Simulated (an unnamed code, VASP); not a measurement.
# GaN: VASP beside the unnamed code, part 2 of 2

One calculation is typed for both programs; each brings its own data sets. How far apart do they land? The cell is taken from a series of runs on this material, whose earlier steps may have relaxed, scaled, displaced or heated it; both programs get it as it stands.

VASP 6.6.1 and the unnamed code.

So far: Set-up; VASP: G0W0 gap, r2SCAN.

**3. The unnamed code: G0W0 gap, r2SCAN**

Level of this step: the unnamed code beside VASP: G0W0 on Kohn-Sham DFT, plane waves, r2SCAN (unnamed code).

The unnamed code runs on its PAW soft_1 files.

The same cell, functional and mesh now go to the unnamed code, which takes its cutoff from its data sets.

input.yaml reads:

```yaml
crystal:
  lattice:
    - [0.0, 2.2535006075, 2.2535006075]
    - [2.2535006075, 0.0, 2.2535006075]
    - [2.2535006075, 2.2535006075, 0.0]
  atoms:
    - { symbol: Ga, position: [0.0, 0.0, 0.0] }
    - { symbol: "N", position: [0.75, 0.75, 0.75] }
kpoints:
  mp_grid: { grid: [6, 6, 6] }
hamiltonian:
  xc: r2scan
  pseudopotentials: { kind: paw, paw: { folder: soft_1 } }
scf:
  occupations: { method: fixed }
gw:
  n_empty_bands: 51
  ecut_chi: 100
  qp_bands: [v2, c2]
  qp_kpoints: band_edges
  screening: { model: contour_deformation }
```

Command:

```sh
$ dft run input.yaml --threads 3 --pin off --max-ram 92160MiB --backend cuda --events-out ev --progress --plain --runs-dir out --devices 1 --max-vram 13GiB
```

Numbers of over 12 decimals in the logs are rounded to 6 here.

Log:

```text
GPUs: using 1 of 1 available (devices: 1).
Engine: dft, x86_64-unknown-linux-gnu
Pseudopotentials: kind: paw
Pseudopotential: Ga, paw, valence charge 13, recommended cutoff 500 eV (meta_gga), soft_1/Ga.paw
Pseudopotential: N, paw, valence charge 5, recommended cutoff 500 eV (meta_gga), soft_1/N.paw
Functional definition: r2SCAN
  parameter k0 = 0.174
  parameter k1 = 0.065
  parameter a1 = 4.9479
  exchange = r2scan_x(k0 = k0, k1 = k1, a1 = a1)
  correlation = r2scan_c
device memory: the entry about to start is reckoned to put 0.5 GiB on a device that reports 67.9 GiB free (of which the cap on the GPU budget leaves the run 13.0 GiB)
GPU FFT provider: cuFFT
GPU libraries: cuBLAS 13.8.2, cuFFT 12.4.0, cuSOLVER 12.3.4
Crystal: 2 atoms, lattice volume = 22.888 Å³
Basis set: ecut = 500 eV, 561 PW (Γ), exchange–correlation on 96×96×96 points (64 copies of the dense FFT grid, shifted against one another)
Bands: 13, of which v1, the nominal top of the filled ones, is band 9 counted from 1 (8 counted from 0)
Symmetry: 24 space group operations
Space group: F-43m (ITA 216), of the structure as read, at distance tolerance 2.8e-5 Å
k-points: 16 of 216 (time reversal used)
Non-local potential: Ga, projectors of the file, l = 0: 2, l = 1: 2, l = 2: 3, l = 3: 1
Non-local potential: N, projectors of the file, l = 0: 2, l = 1: 2, l = 2: 1
PAW form: soft (Blöchl's): semilocal exchange-correlation on the pseudo side does not see the compensation charge
PAW frozen core: Ga, regenerated for the run's functional (the file was generated under x = pbe(κ = 0.804, μ = 0.219515), c = pbe(β = 0.066725))
PAW frozen core: N, regenerated for the run's functional (the file was generated under x = pbe(κ = 0.804, μ = 0.219515), c = pbe(β = 0.066725))
PAW one-centre angular grid: Ga, 590 points (default); XC on 160 Gauss nodes
PAW one-centre angular grid: N, 302 points (default); XC on 160 Gauss nodes
Initial density: superposition of atomic densities (chi_scale 0.1, normalization cell, long waves kept (reshape's long-wave potential 0.00 eV rms))
Initial wavefunctions: pseudopotential atomic-orbital guess
GPU buffer pool allocated for 13824 grid points (all kernels)
GPU transforms: local potential and band sums: pruned to the plane-wave sphere, on 24×24×24
Functional: x = r2scan, c = r2scan; τ floored in thin density (d = 2e-4 eV/Å³)
SCF iter   1: F=—  HF=-4176.844664 eV  |F-HF|=—  |Δ(HF+E_count)|=         —  Δρ=1.15e-1  dr2=2.44e0  dr2_τ=2.82e-1  ethr=3.10e-3  ⟨swp⟩=4.0  Hψ=955  notcnv=0  defer=21
preconditioner: auto → none  [insulator: Δε(μ)=2.702 eV  Ē_g=20.198 eV  n_scr=8 (ndim 8)  ℏωp=32.9 eV  f_vac=0.000  ε∞_Penn≈3.7]
SCF iter   2: F=—  HF=-4176.402456 eV  |F-HF|=—  |Δ(HF+E_count)|=   4.42e-1  Δρ=5.47e-2  dr2=3.30e-1  dr2_τ=9.33e-2  ethr=3.10e-3  ⟨swp⟩=2.3  Hψ=544  notcnv=0  defer=7
SCF iter   3: F=—  HF=-4176.374662 eV  |F-HF|=—  |Δ(HF+E_count)|=   2.78e-2  Δρ=2.08e-2  dr2=5.24e-2  dr2_τ=4.76e-3  ethr=1.83e-3  ⟨swp⟩=2.0  Hψ=375  notcnv=0  defer=30
SCF iter   4: F=—  HF=-4176.376485 eV  |F-HF|=—  |Δ(HF+E_count)|=   1.82e-3  Δρ=1.34e-2  dr2=1.72e-2  dr2_τ=2.41e-4  ethr=2.91e-4  ⟨swp⟩=2.0  Hψ=370  notcnv=0  defer=30
SCF iter   5: F=—  HF=-4176.371785 eV  |F-HF|=—  |Δ(HF+E_count)|=   4.70e-3  Δρ=2.78e-3  dr2=7.05e-4  dr2_τ=1.55e-5  ethr=9.57e-5  ⟨swp⟩=2.0  Hψ=370  notcnv=0  defer=30
SCF iter   6: F=—  HF=-4176.371655 eV  |F-HF|=—  |Δ(HF+E_count)|=   1.30e-4  Δρ=4.04e-4  dr2=1.40e-5  dr2_τ=2.59e-7  ethr=3.92e-6  ⟨swp⟩=2.0  Hψ=378  notcnv=0  defer=30
SCF iter   7: F=—  HF=-4176.371658 eV  |F-HF|=—  |Δ(HF+E_count)|=   3.16e-6  Δρ=3.12e-5  dr2=1.26e-7  dr2_τ=1.16e-9  ethr=7.77e-8  ⟨swp⟩=2.6  Hψ=339  notcnv=0
SCF iter   8: F=-4176.371658 eV  HF=-4176.371658 eV  |F-HF|=1.55e-11  |Δ(HF+E_count)|=   2.32e-8  Δρ=2.69e-6  dr2=1.30e-9  dr2_τ=2.85e-11  ethr=5.56e-10  ⟨swp⟩=4.4  Hψ=772  notcnv=0
SCF 1 converged in 8 iterations: F = -4176.371658 eV  dr2 = 1.30e-9
  greatest PAW one-centre occupation: 0.994 electrons in one spin orbital (limit 2), on the Ga atom at site 0 (counted from 0), in its partial waves of l = 2
device memory: the entry about to start is reckoned to put 0.6 GiB on a device that reports 64.7 GiB free (of which the cap on the GPU budget leaves the run 13.0 GiB)
NSCF: frozen V_eff on 16 k-points, pencils in batches of 32, up to order 52
the band table was solved once the SCF had ended and its energy, with any forces and stress, was formed, with the checks that follow a solve (1136 applications of the Hamiltonian). They found nothing against the state; the energy, forces and stress were not computed again (output.eigenvalues in the input reference)
device memory: the entry about to start is reckoned to put 1.6 GiB on a device that reports 66.0 GiB free (of which the cap on the GPU budget leaves the run 13.0 GiB)
NSCF: frozen V_eff on 16 k-points
G₀W₀ screening: q 1/16
[... further progress lines ...]
device memory: the entry about to start is reckoned to put 0.3 GiB on a device that reports 54.2 GiB free (of which the cap on the GPU budget leaves the run 13.0 GiB)
NSCF: frozen V_eff on 1 k-points
device memory: the entry about to start is reckoned to put 0.3 GiB on a device that reports 54.5 GiB free (of which the cap on the GPU budget leaves the run 13.0 GiB)
NSCF: frozen V_eff on 1 k-points
SCF converged after 8 iterations
Free energy (F): -4176.371658 eV
Harris-Foulkes:  -4176.371658 eV  (|F-HF|=1.55e-11)
Internal energy: -4176.371658 eV  (E = F + TS)
E sigma→0 (E₀):  -4176.371658 eV
Fermi energy:    9.364724 eV
--- Per-component energies (eV) ---
  E_band       = -16.582641
  E_kinetic    = 240.256110
  E_local      = -1417.162990  (includes V_loc(G=0)·N_el)
  E_nonlocal   = -53.053601
  E_hartree    = 898.905869
  E_xc         = -115.763084
  E_vxc        = -139.899396  (∫ρ·V_xc dr)
  E_paw        = -2141.436401  (= ΣΔE_a)
  E_vpaw       = -452.167438  (= ΣTr[D̂ρ^β])
  E_aug_tail   = 0.000023  (compensation charges beyond the density's cutoff)
  E_vtau       = 7.633401  (kinetic-family band-sum trace: ∫τ·v_τ [+ j·A + Jᵃ·Aᵃ] dr)
  E_ewald      = -1587.434954
  E_core_change = -0.682630  (= ΣΔE_core)
  E_smearing   = -0.000000  (= −TS)
  E_closure    = 0.000000  (closes the sum)
  Σ components = -4176.371658   (vs F -4176.371658, Δ=0.00e0)
--- Band table (eV; the first three rows and the last of 16) ---
  k-point 0: bands = [... 5 lower, -4.1754, 9.3647, 9.3647, 9.3647, 11.4919, 20.3889, 20.3889, 20.3889]
  k-point 1: bands = [... 5 lower, -4.1765, 7.0519, 9.0861, 9.0861, 13.1366, 19.3359, 20.7556, 20.7556]
  k-point 2: bands = [... 5 lower, -3.7497, 3.8984, 8.5911, 8.5911, 14.3528, 18.7189, 20.6769, 20.6769]
  k-point 15: bands = [... 5 lower, -2.4360, 3.4662, 5.8435, 5.8736, 15.1300, 17.9691, 21.4768, 21.4852]
--- G₀W₀: contour deformation, 6 samples at zero and on the imaginary axis and 3 off it, 216 q-points, 51 empty bands' worth ---
  eigenvalues of the whole cell's RPA ε∞ on this k-mesh (on a slab, of 1 + 4πα/V) = 5.6501, 5.6501, 5.6501; static W/v taken at q = 0 is 0.176989
  bands read: the sum over 60 bands ends inside a degenerate multiplet in 1 slot, whose members it reads at an even weight; the widest, k=3: bands 60 to 61 (counted from 1) at 1/2 each
  gw.qp_kpoints: band_edges: 8 of 16 stored k-points solved, in 1 pass; an edge of the gap read off the rows below is read off those points alone
    valence top: of the k-points left out ik 4 came nearest to being solved in a further pass, in band 8 (counted from 1, as in the quasiparticle table): it holds the edge there only if its correction is more favourable than any solved in that band by at least 0.812 eV; those differ by 0.334 eV
    conduction bottom: of the k-points left out ik 4 came nearest to being solved in a further pass, in band 10 (counted from 1, as in the quasiparticle table): it holds the edge there only if its correction is more favourable than any solved in that band by at least 1.744 eV; those differ by 0.607 eV
    ik  band        ε_KS         Σx   Σc(E_QP)       V_xc       Z   E_QP_lin       E_QP  E_QP is
     0     8      9.3647   -23.9699     3.1648   -20.5907  0.7819     9.1497     9.1503  root
     0     9      9.3647   -23.9699     3.1648   -20.5907  0.7819     9.1497     9.1503  root
     0    10     11.4919   -11.1199    -3.5792   -15.3800  0.8147    12.1779    12.1727  root
     0    11     20.3889    -7.7732    -5.0321   -13.4288  0.8052    21.0183    21.0123  root
     1     8      9.0861   -23.6682     3.2144   -20.2109  0.7811     8.8424     8.8432  root
     1     9      9.0861   -23.6682     3.2144   -20.2109  0.7811     8.8424     8.8432  root
     1    10     13.1366   -11.4454    -3.7132   -15.9304  0.8060    13.9159    13.9083  root
     1    11     19.3359    -8.1540    -4.9933   -13.8048  0.8014    20.0007    19.9935  root
     2     8      8.5911   -23.1608     3.3100   -19.5676  0.7792     8.3069     8.3080  root
     2     9      8.5911   -23.1608     3.3100   -19.5676  0.7792     8.3069     8.3080  root
     2    10     14.3528   -10.1139    -4.2620   -15.1324  0.8118    15.1170    15.1092  root
     2    11     18.7189    -8.7735    -5.1973   -14.6850  0.7739    19.4381    19.4332  root
     3     8      8.3674   -22.9264     3.3508   -19.2790  0.7782     8.0695     8.0707  root
     3     9      8.3674   -22.9264     3.3508   -19.2790  0.7782     8.0695     8.0707  root
     3    10     14.5440    -9.8745    -4.3000   -14.8948  0.8183    15.2711    15.2643  root
     3    11     18.8167    -8.7318    -5.4176   -14.8326  0.7583    19.5096    19.4999  root
     8     8      7.5976   -22.2426     3.3988   -18.4397  0.7758     7.1910     7.1936  root
     8     9      8.9492   -23.4970     3.2442   -20.0055  0.7805     8.7011     8.7019  root
     8    10     14.6582   -10.9835    -4.2159   -16.0591  0.7980    15.5291    15.5179  root
     8    11     18.7184    -9.0545    -4.9225   -14.6916  0.7976    19.4408    19.4330  root
     9     8      7.1852   -21.8746     3.5320   -17.9354  0.7723     6.7753     6.7780  root
     9     9      7.1852   -21.8746     3.5320   -17.9354  0.7723     6.7753     6.7780  root
     9    10     14.0660    -8.4414    -4.0372   -12.8836  0.8189    14.4729    14.4709  root
     9    11     16.9655    -9.9405    -4.6704   -15.4594  0.8106    17.8253    17.8140  root
    12     8      6.5829   -21.2528     3.6277   -17.1937  0.7680     6.1485     6.1516  root
    12     9      6.5829   -21.2528     3.6277   -17.1937  0.7680     6.1485     6.1516  root
    12    10     13.1305    -8.4177    -3.8236   -12.4943  0.8282    13.3842    13.3835  root
    12    11     16.6283    -9.6375    -4.5016   -14.8737  0.8182    17.3706    17.3628  root
    14     8      5.5761   -21.2979     3.8156   -16.9338  0.7594     5.0210     5.0275  root
    14     9      6.9388   -21.5067     3.5060   -17.5540  0.7720     6.4887     6.4920  root
    14    10     16.4148    -9.0916    -4.3472   -13.9438  0.8028    16.9237    16.9198  root
    14    11     17.5505   -10.4053    -5.0015   -16.3737  0.7885    18.5362    18.5174  root
```

It took 8.6 s on 1 × NVIDIA H100 80GB HBM3 (shared by up to 6 runs) with 3 threads of AMD EPYC 7R13 (Zen 3), shared host; peak memory 1 GiB.

Reading the cycles: dr2 is the Hartree energy of the density residual (eV), the measure of convergence; HF is the Harris–Foulkes estimate of the energy, which meets the free energy F at convergence.

**4. Side by side**

Known differences besides the potentials themselves: VASP keeps PBE cores, the unnamed code makes them for the functional; fixed occupations in the unnamed code, narrow Gaussian smearing in VASP; the cutoff is 500 eV in the unnamed code and 450 eV in VASP; the unnamed code integrates over frequency by contour deformation, VASP on a grid of NOMEGA points; the unnamed code's G0W0 levels solve the quasiparticle equation, VASP's are linearised. Total energies have different zeros and are not compared.

The two programs side by side:

```tsv
quantity	unnamed code	VASP	difference
G0W0 gap on the mesh (eV)	3.02	3.03	0.00
Kohn-Sham gap under it (eV)	2.13	2.11	+0.01
```

**5. Results**

```
difference in G0W0 gap on the mesh (G0W0 gap, r2SCAN) : -0.0047 eV
```

The difference in G0W0 gap on the mesh is -0.0047 eV (G0W0 gap, r2SCAN). Such differences can come from data sets, numerical settings and the points named under the comparisons, not from the functional's error against experiment.

[Lines on the potential files, build, host, timing and source positions are cut from VASP's logs without a mark.]

[Logs are printed without paths, hosts, clocks, repeated set-up lines and the standing remarks that a program may print on its own settings, such as how far it seeks lower states.]

[Hosts, paths, dates, database ids (printed as entryN), source tags and the programs' standing remarks are cut or masked in the printed files.]
